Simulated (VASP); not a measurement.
# CdSe: G0W0 on PBE, by volume over the given one and cell

CdSe, F-43m (no. 216), 2 atoms in the cell. PBE, GW; PAW potentials Cd_GW, Se_GW (PBE set).

| Volume over the given one | Cell | Quasiparticle gap on the mesh (eV) | Gap of the starting point on the mesh (eV) | Quasiparticle gap at the zone centre (eV) | Starting gap at the zone centre (eV) | Correction of the gap between the band edges on the mesh (eV) | Time (s) |
|---|---|---|---|---|---|---|---|
| 0.94 | scale = 0.94 | 1.34 | 0.65 | 1.34 | 0.65 | 0.70 | 36 |
| 0.97 | scale = 0.97 | 1.25 | 0.58 | 1.25 | 0.58 | 0.67 | 39 |
| 1 | as given | 1.17 | 0.52 | 1.17 | 0.52 | 0.65 | 36 |
| 1.03 | scale = 1.03 | 1.07 | 0.46 | 1.07 | 0.46 | 0.61 | 34 |

Limits: the gaps are those between levels on the mesh, so a band edge that lies off it isn't seen.

## Input of the first row

INCAR.step1:
```
PREC = Accurate ; ENCUT = 300
ISMEAR = 0 ; SIGMA = 0.05
LASPH = T ; LREAL = F
GGA = PE ; ALGO = Normal
EDIFF = 1E-8 ; NELM = 150
LWAVE = T ; LCHARG = F
KPAR = 4
```

INCAR.step2, as INCAR.step1 but for:
```
- ALGO = Normal
- NELM = 150
+ ALGO = Exact
+ NELM = 1
+ ISTART = 1
+ NBANDS = 192
+ LOPTICS = T
```

INCAR.step3:
```
PREC = Accurate ; ENCUT = 300
ISMEAR = 0 ; SIGMA = 0.05
LASPH = T ; LREAL = F
GGA = PE ; ALGO = EVGW0
NBANDS = 192 ; NBANDSGW = 13
ENCUTGW = 130 ; NOMEGA = 48
PRECFOCK = Fast ; ISTART = 1
LWAVE = F ; LCHARG = F
NELMGW = 1 ; KPAR = 4
```

KPOINTS:
```
k-points
0
Gamma
  4 4 4
```

POSCAR:
```
CdSe
1.0
    0.0000000000      3.0075950161      3.0075950161
    3.0075950161      0.0000000000      3.0075950161
    3.0075950161      3.0075950161      0.0000000000
Cd Se
1 1
Direct
    0.0000000000      0.0000000000      0.0000000000
    0.2500000000      0.2500000000      0.2500000000
```

Commands (each step's output is kept before the next begins):
```
cat potpaw_PBE.64/Cd_GW/POTCAR potpaw_PBE.64/Se_GW/POTCAR > POTCAR
cp INCAR.step1 INCAR
mpirun -np 4 vasp_std > vasp.out
cp INCAR.step2 INCAR
mpirun -np 4 vasp_std > vasp.out
cp INCAR.step3 INCAR
mpirun -np 4 vasp_std > vasp.out
```

VASP 6.6.1 took 36 s on 4 cores (Intel Xeon 6975P-C (Granite Rapids)), a shared host.

A second look at the settings:

The output of some of the VASP runs behind these results holds a warning:

```
Automatic setting of frequency mesh for GW failed. Frequency mesh
properly not suitable for determining QP energies. Consider
increasing number of kpoints.
```

The frequency grid is too coarse. The warning speaks of k-points, but it appears when OMEGAMAX/NOMEGA is more than about half the Kohn–Sham gap, and a denser frequency grid ends it on the same k mesh.

The runs in the next table were repeated with the change shown and all else as before, and then once more to test whether that is enough. The warning no longer appears. No other runs are compared here.

| run | change | quantity | first run | second run | third run |
| --- | --- | --- | --- | --- | --- |
| CdSe, PBE, 4×4×4 mesh, input cell of 29.81 Å³ per atom | NOMEGA 48 → 144, OMEGAMAX default → 30, then NOMEGA 240 | quasiparticle gap (eV) | 1.07 | 1.07 | 1.05 |
| CdSe, PBE, 4×4×4 mesh, input cell of 28.94 Å³ per atom | NOMEGA 48 → 128, OMEGAMAX default → 30, then NOMEGA 224 | quasiparticle gap (eV) | 1.17 | 1.17 | 1.13 |

The first change moves the values by less than 0.01 eV, and the next by up to 0.04 eV, which is a guide to the uncertainty that this setting still leaves. The k mesh, the bands and the response cutoff are unchanged, so this says nothing about their convergence.

All runs used VASP 6.6.1, the later ones in a build with local bug fixes that don't change this comparison. The second runs took 120 s to 161 s each on one core of an Intel Xeon, on a shared host.
